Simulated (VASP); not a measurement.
# SnS2 (P-3m1) in VASP: a series of runs

Runs on SnS2. Level: PBE+D3(BJ). Tasks: single point.

Program: VASP 6.6.1. These are calculated values, not measurements. Logs are shortened: lines on timing, memory, paths and dates and some standing lists are left out, and cuts for length are marked.

### 1 Starting point

It takes space group P-3m1 (No. 164, trigonal). Conventional cell: a = 3.639 Å, b = 3.639 Å, c = 5.868 Å, α = 90.00°, β = 90.00°, γ = 120.00°. Sn (site symmetry -3m) has 6 S at 2.56 Å as nearest neighbours. S (site symmetry 3m) has 3 Sn at 2.56 Å as nearest neighbours.

### 2 Single point, PBE+D3(BJ)

File INCAR:

```
  PREC = Accurate
  ENCUT = 520
  EDIFF = 1E-7
  ISMEAR = 0
  SIGMA = 0.02
  LREAL = False
  LASPH = True
  NELM = 100
  ALGO = Fast
  ISIF = 2
  LWAVE = False
  LCHARG = False
  GGA = PE
  IVDW = 12
  NBANDS = 20
```

File KPOINTS:

```
Automatic mesh
0
Gamma
  6 6 4
```

File POSCAR:

```
SnS2
1.0
    3.6390000000      0.0000000000      0.0000000000
   -1.8195000000      3.1514664400      0.0000000000
    0.0000000000      0.0000000000      5.8680000000
Sn S
1 2
Direct
    0.0000000000      0.0000000000      0.0000000000
    0.3333333300      0.6666666700      0.2500000000
    0.6666666700      0.3333333300      0.7500000000
```

Potentials or basis: VASP PAW PBE potentials, release 64 (Sn_d, S).

Launch:

```sh
$ cat potpaw_PBE.64/Sn_d/POTCAR potpaw_PBE.64/S/POTCAR > POTCAR
$ mpirun -np 1 vasp_std > vasp.out
```

OUTCAR:

```text
PREC = Accurate
   ENCUT = 520
   EDIFF = 1E-7
   ISMEAR = 0
   LREAL = False
   LASPH = True
   NELM = 100
   ISIF = 2
   GGA = PE
   IVDW = 12
 IVDW          = 12

 ion  position               nearest neighbor table
   1  0.000  0.000  0.000-   2 2.56   3 2.56   2 2.56   3 2.56   3 2.56   2 2.56
   2  0.333  0.667  0.250-   1 2.56   1 2.56   1 2.56
   3  0.667  0.333  0.750-   1 2.56   1 2.56   1 2.56

  LATTYP: Found a hexagonal cell.
 ALAT       =     3.6390000000
 C/A-ratio  =     1.6125309151

  Lattice vectors:

 A1 = (   3.6390000000,   0.0000000000,   0.0000000000)
 A2 = (  -1.8195000000,   3.1514664400,   0.0000000000)
 A3 = (   0.0000000000,   0.0000000000,   5.8680000000)

Analysis of symmetry for initial positions (statically):
=====================================================================
 Subroutine PRICEL returns:
 Original cell was already a primitive cell.

 Routine SETGRP: Setting up the symmetry group for a
 hexagonal supercell.

 Subroutine GETGRP returns: Found 12 space group operations
 (whereof 12 operations were pure point group operations)
 out of a pool of 24 trial point group operations.

The static configuration has the point symmetry D_3d.

Analysis of symmetry for dynamics (positions and initial velocities):
=====================================================================
 Subroutine PRICEL returns:
 Original cell was already a primitive cell.

 Routine SETGRP: Setting up the symmetry group for a
 hexagonal supercell.

 Subroutine GETGRP returns: Found 12 space group operations
 (whereof 12 operations were pure point group operations)
 out of a pool of 24 trial point group operations.

The dynamic configuration has the point symmetry D_3d.

 Subroutine INISYM returns: Found 12 space group operations
 (whereof 12 operations are pure point group operations),
 and found     1 'primitive' translations

----------------------------------------------------------------------------------------

                                     Primitive cell

  volume of cell :      67.2953

  direct lattice vectors                    reciprocal lattice vectors
     3.639000000  0.000000000  0.000000000     0.274800769  0.158656298  0.000000000
    -1.819500000  3.151466440  0.000000000     0.000000000  0.317312597  0.000000000
     0.000000000  0.000000000  5.868000000     0.000000000  0.000000000  0.170415815

  length of vectors
[... 74 lines left out ...]
   PREC   = accura    normal or accurate (medium, high low for compatibility)
   ISTART =      0    job   : 0-new  1-cont  2-samecut
   ICHARG =      2    charge: 1-file 2-atom 10-const
   ISPIN  =      1    spin polarized calculation?
   LNONCOLLINEAR =      F non collinear calculations
   LSORBIT =      F    spin-orbit coupling
   LASPH  =      T    aspherical Exc in radial PAW
   ENCUT  =  520.0 eV  38.22 Ry    6.18 a.u.   6.77  6.77 10.91*2*pi/ulx,y,z
   NELM   =    100;   NELMIN=  2; NELMDL= -5     # of ELM steps
   EDIFF  = 0.1E-06   stopping-criterion for ELM
   LREAL  =      F    real-space projection
   EDIFFG = 0.1E-05   stopping-criterion for IOM
   NSW    =      0    number of steps for IOM
   IBRION =     -1    ionic relax: 0-MD 1-quasi-New 2-CG
[... 8 lines left out ...]
   EMIN   =  10.00;   EMAX   =-10.00  energy-range for DOS
   EFERMI =   0.00;   METHOD = LEGACY
   ISMEAR =     0;   SIGMA  =   0.02  broadening in eV -4-tet -1-fermi 0-gaus
   EFERMI_NEDOS =   21; number of points for ismear=-14 and -15
   IALGO  =     68    algorithm
   IMIX   =      4    mixing-type and parameters
     AMIX     =   0.40;   BMIX     =  1.00
     AMIX_MAG =   1.60;   BMIX_MAG =  1.00
  volume/ion in A,a.u.               =      22.43       151.38
  Fermi-wavevector in a.u.,A,eV,Ry     =   1.192352  2.253218 19.343434  1.421702
  Thomas-Fermi vector in A             =   2.328392
   LORBIT       =      0    0 simple, 1 ext, 2 COOP (PROOUT), +10 PAW based schemes
   GGA     = PE    functional components
   LHFCALC =     F    Hartree Fock is set to
   AEXX    =    0.0000 exact exchange contribution
   IVDW    =    12    specifies the selected vdW correction
   LEPSILON=     F    determine dielectric tensor
   LRPA    =     F    only Hartree local field effects (RPA)
 non-spin polarized calculation
 RMM-DIIS sequential band-by-band and
 Gauss-broadening in eV      SIGMA  =   0.02
  energy-cutoff  :      520.00
  volume of cell :       67.30
 maximum number of plane-waves:      1824
 NGX is ok and might be reduce to    28
   NGX = 13   NGY = 13   NGZ = 21

 number of electron      26.0000007 magnetization

 Free energy of the ion-electron system (eV)
  ---------------------------------------------------
  ext. energy  EPLUGINS =         0.00000000
  ---------------------------------------------------
  free energy    TOTEN  =       -13.13336837 eV

  energy without entropy =      -13.13336837  energy(sigma->0) =      -13.13336837

 E-fermi :   4.9089     XC(G=0):  -9.6598

 val. band max:        4.7969831591   @ k =   0.0000   0.0000   0.0000
 cond. band min:       6.2792176556   @ k =   0.5000  -0.0000   0.2500
 fundamental gap:      1.4822344965
 Fermi energy:         4.9089153627

 k-point     1 :       0.0000    0.0000    0.0000
  band No.  band energies     occupation
      1     -16.1455      2.00000
      2     -16.1455      2.00000
      3     -16.1016      2.00000
      4     -16.0730      2.00000
      5     -16.0730      2.00000
      6      -9.0611      2.00000
[... 541 lines left out ...]
     19      14.4393      0.00000
     20      14.4805      0.00000

------------------------ aborting loop because EDIFF is reached ----------------------------------------

 Edisp (eV)   -0.98983

 E8    (eV) :    -0.4043

  FORCE on cell =-STRESS in cart. coord.  units (eV):
  Direction    XX          YY          ZZ          XY          YZ          ZX
  --------------------------------------------------------------------------------------
  -------------------------------------------------------------------------------------
  Total       0.78506     0.78506     0.58314     0.00000     0.00000     0.00000
  in kB      18.69080    18.69080    13.88339     0.00000     0.00000     0.00000
  external pressure =       17.09 kB  Pullay stress =        0.00 kB

 VOLUME and BASIS-vectors are now :
 -----------------------------------------------------------------------------
  energy-cutoff  :      520.00
  volume of cell :       67.30
      direct lattice vectors                 reciprocal lattice vectors
     3.639000000  0.000000000  0.000000000     0.274800769  0.158656298  0.000000000
    -1.819500000  3.151466440  0.000000000     0.000000000  0.317312597  0.000000000
     0.000000000  0.000000000  5.868000000     0.000000000  0.000000000  0.170415815

 POSITION                                       TOTAL-FORCE (eV/Angst)
 -----------------------------------------------------------------------------------
      0.00000      0.00000      0.00000         0.000000      0.000000      0.000000
     -0.00000      2.10098      1.46700         0.000000     -0.000000      0.247855
      1.81950      1.05049      4.40100        -0.000000      0.000000     -0.247855
 -----------------------------------------------------------------------------------
    total drift:                                0.000000      0.000000      0.000000

  FREE ENERGIE OF THE ION-ELECTRON SYSTEM (eV)
  ---------------------------------------------------
  free  energy   TOTEN  =       -14.1232004665 eV

  energy  without entropy=      -14.1232004665  energy(sigma->0) =      -14.12320047
```

OSZICAR:

```text
N       E                     dE             d eps       ncg     rms          rms(c)
DAV:   1     0.211928808127E+03    0.21193E+03   -0.12356E+04   980   0.157E+03
DAV:   2     0.103732722679E+02   -0.20156E+03   -0.19374E+03  1032   0.402E+02
DAV:   3    -0.128468696791E+02   -0.23220E+02   -0.22802E+02  1212   0.118E+02
DAV:   4    -0.136214127058E+02   -0.77454E+00   -0.77345E+00  1184   0.225E+01
DAV:   5    -0.136426017020E+02   -0.21189E-01   -0.21188E-01  1432   0.369E+00    0.890E+00
RMM:   6    -0.131597066868E+02    0.48290E+00   -0.63504E-01  1202   0.565E+00    0.606E+00
RMM:   7    -0.131384219714E+02    0.21285E-01   -0.37778E-01  1185   0.287E+00    0.233E+00
RMM:   8    -0.131334492130E+02    0.49728E-02   -0.40018E-02  1266   0.195E+00    0.178E-01
RMM:   9    -0.131332983902E+02    0.15082E-03   -0.75647E-03  1471   0.734E-01    0.104E-01
RMM:  10    -0.131333063514E+02   -0.79612E-05   -0.13637E-03  1392   0.342E-01    0.413E-02
RMM:  11    -0.131333631509E+02   -0.56800E-04   -0.36244E-04  1529   0.156E-01    0.232E-02
RMM:  12    -0.131333686540E+02   -0.55031E-05   -0.92324E-05  1395   0.587E-02    0.968E-03
RMM:  13    -0.131333681984E+02    0.45561E-06   -0.17090E-05  1408   0.296E-02    0.327E-03
RMM:  14    -0.131333683882E+02   -0.18981E-06   -0.40339E-06  1581   0.134E-02    0.185E-03
RMM:  15    -0.131333683744E+02    0.13818E-07   -0.34624E-07  1050   0.399E-03
   1 F= -.14123200E+02 E0= -.14123200E+02  d E =-.195479E-17
```

stdout:

```text
POSCAR found type information on POSCAR SnS
 POSCAR found :  2 types and       3 ions
 scaLAPACK will be used
 LDA part: xc-table for (Slater+PW92), standard interpolation
 POSCAR, INCAR and KPOINTS ok, starting setup
 FFT: planning ... GRIDC
 FFT: planning ... GRID_SOFT
 FFT: planning ... GRID
 WAVECAR not read
 entering main loop
```

Run time: 30 s. Hardware: 1 thread of Intel Xeon Platinum 8488C (Sapphire Rapids), shared host; peak memory 0.2 GiB.

Results:

```
Free energy                : -14.1232 eV
Pressure                   : 1.7 GPa
Largest force              : 0.248 eV/Å
Band gap on the k mesh     : 1.48 eV, indirect (least direct gap 1.95 eV)
Dispersion energy per atom : -0.330 eV
```

Forces in eV/Å, atoms in the order of the input:
```
Sn   0.000  0.000  0.000
S    0.000  0.000  0.248
S    0.000  0.000 -0.248
```

Stress tensor (GPa, compression positive):
```
1.87 0.00 0.00
0.00 1.87 0.00
0.00 0.00 1.39
```

Caveat: spin-orbit coupling is left out, which moves the levels of the heavy elements.

### 3 Single point, PBE+D3(BJ)

INCAR is that of step 2.

File KPOINTS:

```
Automatic mesh
0
Gamma
  9 9 4
```

POSCAR is that of step 2.

Potentials or basis: VASP PAW PBE potentials, release 64 (Sn_d, S).

Launch:

```sh
$ cat potpaw_PBE.64/Sn_d/POTCAR potpaw_PBE.64/S/POTCAR > POTCAR
$ mpirun -np 1 vasp_std > vasp.out
```

Run time: 45 s. Hardware: 1 thread of Intel Xeon Platinum 8488C (Sapphire Rapids), shared host; peak memory 0.22 GiB.

Results (log left out):

```yaml
Free_energy: -14.1289 eV
Pressure: 1.7 GPa
Largest_force: 0.253 eV/Å
Band_gap_on_the_k_mesh: 1.46 eV, indirect (least direct gap 1.92 eV)
Dispersion_energy_per_atom: -0.330 eV
```

Forces on the atoms (eV/Å):
```
Sn   0.000  0.000  0.000
S    0.000  0.000  0.253
S    0.000  0.000 -0.253
```

Stress tensor (GPa, compression positive):
```
1.80 0.00 0.00
0.00 1.80 0.00
0.00 0.00 1.43
```

Levels at points of the mesh, in eV from the valence-band top:
```
           k point  band 9  band 10  band 11  band 12  band 13  band 14  band 15  band 16  band 17  band 18
(0.00, 0.00, 0.00)   -0.64    -0.64    -0.36    -0.36     0.00     2.01     3.67     5.46     5.46     8.96
(0.00, 0.00, 0.50)   -1.94    -0.73    -0.73    -0.22    -0.22     3.16     3.75     5.20     5.20     8.81
```

Caveat: spin-orbit coupling is left out, which moves the levels of the heavy elements; an odd mesh through Γ misses points on the zone boundary, where band edges often lie.

[end of part 1 of 2]

In VASP's log, the TOTEN of an electronic step leaves out the dispersion correction, which the final TOTEN includes.
